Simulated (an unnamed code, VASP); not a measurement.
# SnO2 in two plane-wave programs, part 2 of 3

Aim: how closely do two programs agree when they are given the same cell, functional and k mesh? The cell is taken from a series of runs on this material, whose earlier steps may have relaxed, scaled, displaced or heated it; both programs get it as it stands.

VASP 6.6.1 and the unnamed code.

So far: Set-up; VASP: zone-centre phonons, PBE, pair 1.

### 3. The unnamed code: zone-centre phonons, PBE, pair 1

Level of this step: the unnamed code beside VASP: Kohn-Sham DFT, plane waves, PBE (unnamed code).

The unnamed code runs on its PAW soft_1 files.

The same cell, functional and mesh now go to the unnamed code, which takes its cutoff from its data sets.

Contents of input.yaml:

```yaml
crystal:
  lattice:
    - [3.1014260212, 0.0, 0.0]
    - [-1.5507130106, 2.6859137224, 0.0]
    - [0.0, 0.0, 28.7]
  atoms:
    - { symbol: Sn, position: [0.3333333333, 0.6666666667, 0.3484320557] }
    - { symbol: O, position: [0.6666666667, 0.3333333333, 0.3912986974] }
    - { symbol: O, position: [0.6666666667, 0.3333333333, 0.3055654141] }
  periodic: [true, true, false]
kpoints:
  mp_grid: { grid: [12, 12, 1] }
hamiltonian:
  xc: pbe
  pseudopotentials: { kind: paw, paw: { folder: soft_1 } }
scf:
  occupations: { method: fixed }
output:
  eigenvalues: true
phonons:
  method: dfpt
```

Launch:

```sh
$ dft run input.yaml --threads 4 --pin off --max-ram 16384MiB --backend cpu --events-out ev --progress --plain --runs-dir out
```

Numbers of over 12 decimals in the logs are rounded to 6 here.

The program printed:

```text
Warning: crystal.symmetry: narrowed to the stabiliser of the run's FFT grids — unitary ops 12 → 6. A phonons.method: dfpt run fills in the rows of the dynamical matrix that it does not solve by its symmetry operations, which is exact only for operations that map its FFT grids onto themselves: filled in by any other, the frequencies could depend on the order in which like atoms are typed, or, by more than the grids' own error, on where the crystal sits among the grids' points. Excluded: 6 operations. The run can therefore solve more perturbations, solve them on more k-points, or both, and cost more. [rest of the remark cut]
Engine: dft, aarch64-unknown-linux-gnu
Pseudopotentials: kind: paw
Pseudopotential: Sn, paw, valence charge 14, recommended cutoff 420 eV (normal), soft_1/Sn.paw
Pseudopotential: O, paw, valence charge 6, recommended cutoff 420 eV (normal), soft_1/O.paw
Functional definition: PBE
  parameter kappa = 0.804
  parameter beta = 0.066725
  exchange = pbe_x(kappa = kappa, mu = beta*pi^2/3)
  correlation = pbe_c(beta = beta)
Crystal: 3 atoms, lattice volume = 239.076 Å³
Basis set: ecut = 420 eV, 4631 PW (Γ), exchange–correlation on 48×48×384 points (8 copies of the dense FFT grid, shifted against one another)
Bands: 17, of which v1, the nominal top of the filled ones, is band 13 counted from 1 (12 counted from 0)
Symmetry: 12 space group operations
k-points: 43 of 144 (irreducible under 2 space group operations, time reversal used)
Non-local potential: Sn, projectors of the file, l = 0: 2, l = 1: 2, l = 2: 2, l = 3: 1
Non-local potential: O, projectors of the file, l = 0: 2, l = 1: 2, l = 2: 1
PAW form: soft (Blöchl's): semilocal exchange-correlation on the pseudo side does not see the compensation charge
PAW one-centre angular grid: Sn, 590 points (default); XC on 64 Gauss nodes
PAW one-centre angular grid: O, 110 points (default); XC on 64 Gauss nodes
Initial density: superposition of atomic densities (neutral atoms: chi_scale 0, normalization atom)
Initial wavefunctions: pseudopotential atomic-orbital guess
Functional: x = pbe(κ = 0.804, μ = 0.219515), c = pbe(β = 0.066725)
SCF iter   1: F=—  HF=-7160.094271 eV  |F-HF|=—  |Δ(HF+E_count)|=         —  Δρ=6.22e-2  dr2=1.12e1  ethr=3.10e-3  ⟨swp⟩=7.1  Hψ=4348  notcnv=0  defer=86
preconditioner: auto → none  [insulator: Δε(μ)=2.430 eV  Ē_g=18.638 eV  n_scr=16 (ndim 8)  ℏωp=12.2 eV  f_vac=0.799  ε∞_Penn≈1.4]
SCF iter   2: F=—  HF=-7158.581886 eV  |F-HF|=—  |Δ(HF+E_count)|=    1.51e0  Δρ=5.33e-2  dr2=5.52e0  ethr=3.10e-3  ⟨swp⟩=5.6  Hψ=2942  notcnv=0  defer=85
SCF iter   3: F=—  HF=-7157.169508 eV  |F-HF|=—  |Δ(HF+E_count)|=    1.41e0  Δρ=1.00e-2  dr2=1.15e-1  ethr=3.10e-3  ⟨swp⟩=5.1  Hψ=2570  notcnv=0  defer=83
SCF iter   4: F=—  HF=-7157.157392 eV  |F-HF|=—  |Δ(HF+E_count)|=   1.21e-2  Δρ=1.74e-3  dr2=1.18e-2  ethr=4.43e-4  ⟨swp⟩=3.7  Hψ=1963  notcnv=0  defer=85
SCF iter   5: F=—  HF=-7157.152935 eV  |F-HF|=—  |Δ(HF+E_count)|=   4.46e-3  Δρ=5.91e-4  dr2=6.59e-4  ethr=4.54e-5  ⟨swp⟩=3.6  Hψ=1587  notcnv=0  defer=86
SCF iter   6: F=—  HF=-7157.152779 eV  |F-HF|=—  |Δ(HF+E_count)|=   1.56e-4  Δρ=1.87e-4  dr2=6.34e-5  ethr=2.54e-6  ⟨swp⟩=3.4  Hψ=1875  notcnv=0  defer=85
SCF iter   7: F=—  HF=-7157.152765 eV  |F-HF|=—  |Δ(HF+E_count)|=   1.35e-5  Δρ=6.42e-5  dr2=5.89e-6  ethr=2.44e-7  ⟨swp⟩=3.0  Hψ=1629  notcnv=0  defer=85
SCF iter   8: F=—  HF=-7157.152763 eV  |F-HF|=—  |Δ(HF+E_count)|=   2.41e-6  Δρ=1.11e-5  dr2=1.87e-7  ethr=2.26e-8  ⟨swp⟩=3.4  Hψ=1642  notcnv=0  defer=85
SCF iter   9: F=—  HF=-7157.152818 eV  |F-HF|=—  |Δ(HF+E_count)|=   5.47e-5  Δρ=1.03e-6  dr2=2.00e-9  ethr=7.17e-10  ⟨swp⟩=3.7  Hψ=1640  notcnv=0  defer=85
SCF iter  10: F=-7157.152818 eV  HF=-7157.152818 eV  |F-HF|=4.37e-11  |Δ(HF+E_count)|=  6.81e-10  Δρ=1.74e-7  dr2=2.89e-11  ethr=1.00e-12  ⟨swp⟩=21.3  Hψ=9684  notcnv=0
SCF 1 converged in 10 iterations: F = -7157.152818 eV  dr2 = 2.89e-11
  Residual-converged pass: ⟨swp⟩=1.0  Hψ=905  notcnv=0  max |occ|·‖R‖ = 7.0e-9 eV (tolerance 1.0e-8 eV)  dr2=2.89e-11  dr2_onsite=2.75e-12  max |Δocc| = 0.0e0
  greatest PAW one-centre occupation: 0.995 electrons in one spin orbital (limit 2), on the Sn atom at site 0 (counted from 0), in its partial waves of l = 2
DFPT response loops at Γ: preconditioner auto → none (the input reference at scf.mixing.eps_inf says where Resta's filter doesn't serve); β = 0.50; Broyden in place of MSR1
SCF converged after 10 iterations
Free energy (F): -7157.152818 eV
Harris-Foulkes:  -7157.152818 eV  (|F-HF|=4.37e-11)
Internal energy: -7157.152818 eV  (E = F + TS)
E sigma→0 (E₀):  -7157.152818 eV
Fermi energy:    -8.451821 eV
--- Per-component energies (eV) ---
  E_band       = -525.919755
  E_kinetic    = 503.441636
  E_local      = -46081.859934  (includes V_loc(G=0)·N_el)
  E_nonlocal   = 249.415223
  E_hartree    = 22738.561337
  E_xc         = -267.489109
  E_vxc        = -261.182698  (∫ρ·V_xc dr)
  E_paw        = -4696.753068  (= ΣΔE_a)
  E_vpaw       = -412.858366  (= ΣTr[D̂ρ^β])
  E_aug_tail   = 0.001687  (compensation charges beyond the density's cutoff)
  E_ewald      = 20397.529411
  E_smearing   = -0.000000  (= −TS)
  E_closure    = -0.000000  (closes the sum)
  Σ components = -7157.152818   (vs F -7157.152818, Δ=0.00e0)
--- Band table (eV; the first three rows and the last of 43) ---
  k-point 0: bands = [... 9 lower, -9.8231, -9.2641, -9.2641, -9.1266, -7.8013, -2.7600, -0.3422, -0.1030]
  k-point 1: bands = [... 9 lower, -9.9164, -9.5303, -9.2761, -9.0836, -7.3850, -2.4251, -0.2197, 0.0404]
  k-point 2: bands = [... 9 lower, -10.1652, -10.1564, -9.3087, -8.9752, -6.6206, -1.6006, -0.1624, 0.2819]
  k-point 42: bands = [... 9 lower, -11.6832, -11.5108, -10.0012, -8.5221, -4.4221, -3.0666, 1.0083, 1.4317]
--- Phonons (Γ-DFPT): 6 representative perturbations + reference, on 43 of 144 k-points (Σ response iterations 27) ---
  ASR residual: 1.017e-4 → 0.000e0 eV/Å²; symmetrization residual: 1.064e-5 eV/Å²
  The last average, over the group as it would stand without the narrowing to the FFT grids, took up to 1.025e-6 eV/Å² of the zone centre's force constants
  ASR residual per site (eV/Å²): 1.02e-4 4.74e-5 5.84e-5
  Γ frequencies (cm⁻¹): -69.36 -69.36 0.00 0.00 0.00 324.90 324.90 513.36 619.65
  non-analytic LO–TO correction: not included (Born effective charges unavailable; polar crystals: no LO–TO splitting at Γ)
```

The job ended after 36 s (4 threads of Arm Neoverse V1, shared host; peak memory 0.96 GiB).

### 4. Comparison

Known differences besides the potentials themselves: fixed occupations in the unnamed code, narrow Gaussian smearing in VASP; the unnamed code cuts the interaction across the vacuum, VASP repeats the sheet with a dipole correction (LDIPOL); the cutoff is 420 eV in the unnamed code and 600 eV in VASP. Total energies have different zeros and are not compared.

The two programs side by side:

```
                              quantity  unnamed  VASP  difference
frequency 3 of the sorted lists (cm⁻¹)     0.0  -38.4       +38.4
```

That frequency is where the two lists differ most. Here are all the zone-centre modes by rising frequency (cm⁻¹; imaginary ones negative). Three are rigid translations and should lie at zero:

| program | modes |
| --- | --- |
| unnamed code | -69.4, -69.4, 0.0, 0.0, 0.0, 324.9, 324.9, 513.4, 619.6 |
| VASP | -47.0, -47.0, -38.4, -0.2, -0.2, 329.8, 329.8, 540.3, 620.9 |

Not compared: the zone-centre modes one by one (VASP has an acoustic mode far from zero). Where the cell holds vacuum, a pressure given here is an average over it and none of the material.

### 5. VASP: zone-centre phonons, PBE, pair 2

Second derivatives magnify differences that forces hide, and they need a tight electronic threshold.

Contents of INCAR:

```
SYSTEM = SnO2
PREC = Accurate
ENCUT = 600
EDIFF = 1E-08
NELM = 120
ISMEAR = 0
SIGMA = 0.01
LREAL = .FALSE.
ALGO = Normal
GGA = PE
NBANDS = 19
LORBIT = 11
LWAVE = .FALSE.
LCHARG = .FALSE.
ISIF = 2
LDIPOL = .TRUE.
IDIPOL = 3
DIPOL = 0.5 0.5 0.348
LVHAR = .TRUE.
IBRION = 8
LASPH = .TRUE.
GGA_COMPAT = .FALSE.
EFERMI = MIDGAP
NELMDL = -8
KPAR = 2
```

Contents of POSCAR:

```
SnO2
1.0
    3.1324402815      0.0000000000      0.0000000000
   -1.5662201407      2.6859137224      0.0000000000
    0.0000000000      0.0000000000     28.7000000000
Sn O
1 2
Direct
    0.3329089825      0.6658179650      0.3484320557
    0.6668788421      0.3337576842      0.3912513000
    0.6668788421      0.3337576842      0.3056128113
```

Contents of KPOINTS:

```
Automatic mesh
0
Gamma
12 12 1
0 0 0
```

Potentials, in the order of the species: Sn_d and O (PBE family, release 64).

Launch:

```sh
$ mpirun -np 2 vasp_std
```

The program printed:

```text
[... set-up lines as in an earlier step ...]
 entering main loop
       N       E                     dE             d eps       ncg     rms          rms(c)
DAV:   1     0.251901456660E+03    0.25190E+03   -0.12402E+04  1794   0.126E+03
DAV:   2     0.187191162614E+02   -0.23318E+03   -0.22382E+03  2239   0.284E+02
DAV:   3    -0.185359796695E+02   -0.37255E+02   -0.36744E+02  1981   0.135E+02
DAV:   4    -0.197009844686E+02   -0.11650E+01   -0.11642E+01  2332   0.292E+01
[...]
DAV:  27    -0.167301820359E+02   -0.19649E-07    0.58314E-11  1632   0.816E-05    0.573E-06
DAV:  28    -0.167301820478E+02   -0.11911E-07    0.43814E-11  1529   0.682E-05    0.483E-06
DAV:  29    -0.167301820515E+02   -0.37021E-08    0.10740E-10  1457   0.446E-05
   1 F= -.16730182E+02 E0= -.16730182E+02  d E =0.000000E+00
 Linear response reoptimize wavefunctions to high precision
DAV:   1    -0.167301820530E+02   -0.14966E-08    0.11626E-10  1493   0.335E-05
DAV:   2    -0.167301820529E+02    0.23647E-10    0.12259E-10  1321   0.161E-05
 Linear response DOF=           6
 Linear response progress:
[...]
RMM:  17    -0.357579072387E+00    0.95266E-09   -0.17609E-07  2292   0.171E-04    0.150E-07
RMM:  18    -0.357579072333E+00    0.53146E-10   -0.19154E-07  2355   0.170E-04    0.115E-07
RMM:  19    -0.357579073024E+00   -0.69030E-09   -0.18231E-07  2221   0.170E-04    0.470E-08
 first order change of Fermi-energy   0.16312E-01
 force on displaced ion       2 direction 2 :  -0.000  -2.313  -0.102
 Linear response progress:
  Degree of freedom:   6/  6
       N       E                     dE             d eps       ncg     rms          rms(c)
RMM:   1    -0.409127052127E+00   -0.40913E+00    0.32604E-01  3713   0.437E+00
RMM:   2    -0.392120405769E+00    0.17007E-01   -0.23762E-02  3157   0.115E+00    0.416E-01
RMM:   3    -0.393731054426E+00   -0.16106E-02   -0.18574E-02  3045   0.771E-01    0.448E-01
RMM:   4    -0.390315798311E+00    0.34153E-02   -0.42383E-03  2933   0.398E-01    0.641E-02
[...]
RMM:  23    -0.391235074293E+00   -0.24891E-07   -0.23816E-07  3080   0.205E-04    0.138E-07
RMM:  24    -0.391235083002E+00   -0.87081E-08   -0.23454E-07  2641   0.204E-04    0.113E-07
RMM:  25    -0.391235085603E+00   -0.26013E-08   -0.25194E-07  2500   0.204E-04    0.476E-08
 first order change of Fermi-energy  -0.81851E+00
 force on displaced ion       2 direction 3 :  -0.000  -0.143 -18.323
 Linear response finished
```

OUTCAR, selected parts (step 5):

```text
  Total       -0.6435602     -0.1116085      0.0871040     -0.0000000      0.0000000      0.0000000
  in kB       -4.2701486     -0.7405443      0.5779523     -0.0000000      0.0000000      0.0000000
  external PRESSURE =      -1.4775802 kB  Pullay stress =       0.0000000 kB

 POSITION                                       TOTAL-FORCE (eV/Angst)
 -----------------------------------------------------------------------------------
      0.00000      1.78833     10.00000        -0.000000     -0.003093      0.000000
      1.56622      0.89644     11.22891         0.000000      0.001546      0.067585
      1.56622      0.89644      8.77109         0.000000      0.001546     -0.067585
 -----------------------------------------------------------------------------------
    total drift:                                0.000001      0.000525     -0.000088

[... 2 further parts left out ...]
```

### 6. The unnamed code: zone-centre phonons, PBE, pair 2

The same cell, functional and mesh now go to the unnamed code, which takes its cutoff from its data sets.

The cell is taken from a series of runs on this material, whose earlier steps may have relaxed, scaled, displaced or heated it; both programs get it as it stands.

input.yaml, the sections that differ from step 3:

```yaml
crystal:
  lattice:
    - [3.1324402815, 0.0, 0.0]
    - [-1.5662201407, 2.6859137224, 0.0]
    - [0.0, 0.0, 28.7]
  atoms:
    - { symbol: Sn, position: [0.3329089825, 0.665817965, 0.3484320557] }
    - { symbol: O, position: [0.6668788421, 0.3337576842, 0.3912513001] }
    - { symbol: O, position: [0.6668788421, 0.3337576842, 0.3056128114] }
  periodic: [true, true, false]
# kpoints, hamiltonian, scf, output, phonons: as in step 3
```

Launch:

```sh
$ dft run input.yaml --threads 4 --pin off --max-ram 16384MiB --backend cpu --events-out ev --progress --plain --runs-dir out
```

The program printed:

```text
[...]
Crystal: 3 atoms, lattice volume = 241.466 Å³
Basis set: ecut = 420 eV, 4679 PW (Γ), exchange–correlation on 48×48×384 points (8 copies of the dense FFT grid, shifted against one another)
Bands: 17, of which v1, the nominal top of the filled ones, is band 13 counted from 1 (12 counted from 0)
Symmetry: 4 space group operations
[...]
k-point 2: bands = [... 9 lower, -10.1961, -10.1163, -9.3188, -8.9226, -6.6597, -1.6754, -0.2009, 0.2507]
  k-point 42: bands = [... 9 lower, -11.6319, -11.4763, -9.9763, -8.4866, -4.4735, -3.0477, 0.9786, 1.3196]
[...]
ASR residual: 2.525e-4 → 0.000e0 eV/Å²; symmetrization residual: 1.373e-5 eV/Å²
[...]
ASR residual per site (eV/Å²): 2.52e-4 6.42e-5 6.77e-5
  Γ frequencies (cm⁻¹): -105.32 -85.34 0.00 0.00 0.00 316.44 320.46 506.19 618.40
[...]
[key lines of the parts left out:]
SCF converged after 10 iterations
Free energy (F): -7157.148897 eV
Fermi energy:    -8.415800 eV
```

It took 47 s on 4 threads of Arm Neoverse V1, shared host; peak memory 0.96 GiB.

### 7. Differences

Both answers:

```csv
quantity,unnamed code,VASP,difference
frequency 3 of the sorted lists (cm⁻¹),0.0,-38.0,+38.0
```

That frequency is where the two lists differ most. Here are all the zone-centre modes by rising frequency (cm⁻¹; imaginary ones negative). Three are rigid translations and should lie at zero:

```
program                                                       modes
 unnamed   -105.3, -85.3, 0.0, 0.0, 0.0, 316.4, 320.5, 506.2, 618.4
   VASP  -91.7, -69.0, -38.0, -0.1, 0.0, 321.4, 325.4, 532.7, 619.6
```

Not compared: the zone-centre modes one by one (VASP has an acoustic mode far from zero). Where the cell holds vacuum, a pressure given here is an average over it and none of the material.

### A fault in the set-up: the dipole correction in a response run

The input of VASP's phonon run in step 5 combines linear response (IBRION = 8) with the dipole correction (LDIPOL). VASP doesn't warn of that, but in this version the combination can spoil the modes that move atoms along the normal. The modes show it: a free slab can be moved in any direction at no cost, so three of them must be zero, yet only two lie within 10 cm⁻¹ of zero.

The rerun leaves the dipole correction out. Changes to INCAR:

```diff
-LDIPOL = .TRUE.
-IDIPOL = 3
-DIPOL = 0.5 0.5 0.348
-LVHAR = .TRUE.
-KPAR = 2
+KPAR = 16
```

KPAR shares the k points among the ranks. The runs side by side:

| run | LDIPOL |
| --- | --- |
| first run | on |
| rerun | off |
| finite displacements | on |

The modes in cm⁻¹, with imaginary ones negative and each column sorted, so that a row need not be the same vibration throughout:

| no. | first run | rerun | finite displacements | unnamed code, unchanged |
| --- | --- | --- | --- | --- |
| 1 | -91.7 | -91.7 | -94.6 | -105.3 |
| 2 | -69.0 | -68.9 | -72.1 | -85.3 |
| 3 | -38.0 | -0.2 | 0.0 | 0.0 |
| 4 | -0.1 | 0.0 | 0.0 | 0.0 |
| 5 | 0.0 | 0.1 | 0.1 | 0.0 |
| 6 | 321.4 | 321.4 | 321.6 | 316.4 |
| 7 | 325.4 | 325.4 | 325.5 | 320.5 |
| 8 | 532.7 | 504.8 | 507.6 | 506.2 |
| 9 | 619.6 | 618.8 | 618.9 | 618.4 |

Finite displacements (IBRION = 6) are an independent check, and do work with the dipole correction. Row by row, the rerun and that check differ by at most 3.2 cm⁻¹. The first run was on 2 MPI ranks of AMD EPYC 7R43 (Zen 3), shared host. The new runs used another build of VASP 6.6.1, on 16 MPI ranks of AMD EPYC (Zen 4) in a virtual machine, shared host.

The same test was made on these other runs of the study (modes are numbered from the lowest):

| run | quantity | first | rerun |
| --- | --- | --- | --- |
| PBE phonon run, first cell vector 3.101 Å | mode 3 (cm⁻¹) | -38.4 | -0.2 |
|  | mode 8 (cm⁻¹) | 540.3 | 512.2 |
| PBE phonon run, first cell vector 3.101 Å | mode 3 (cm⁻¹) | -38.1 | -0.1 |
|  | mode 8 (cm⁻¹) | 532.7 | 504.8 |

Row by row, the first run and the rerun differ most at no. 3 (-38.0 against -0.2 cm⁻¹) and no. 8 (532.7 against 504.8 cm⁻¹). Row by row, the rerun and the unnamed code differ most at no. 1 (-91.7 against -105.3 cm⁻¹) and no. 2 (-68.9 against -85.3 cm⁻¹).

The new values don't simply replace the first ones:

- PBE phonon run, first cell vector 3.101 Å. Row by row, its rerun and a check by finite displacements differ most at no. 1 (-47.2 against -53.1 cm⁻¹) and no. 2 (-47.2 against -53.1 cm⁻¹). Those frequencies stay in doubt.

(Continued in part 3 of 3.)

[Lines on the potential files, build, host, timing and source positions are cut from VASP's logs without a mark.]

[Logs are printed without paths, hosts, clocks, repeated set-up lines and the standing remarks that a program may print on its own settings, such as how far it seeks lower states.]

[Hosts, paths, dates, database ids (printed as entryN), source tags and the programs' standing remarks are cut or masked in the printed files.]

[VASP runs that did not converge can be left out without a line of their own.]
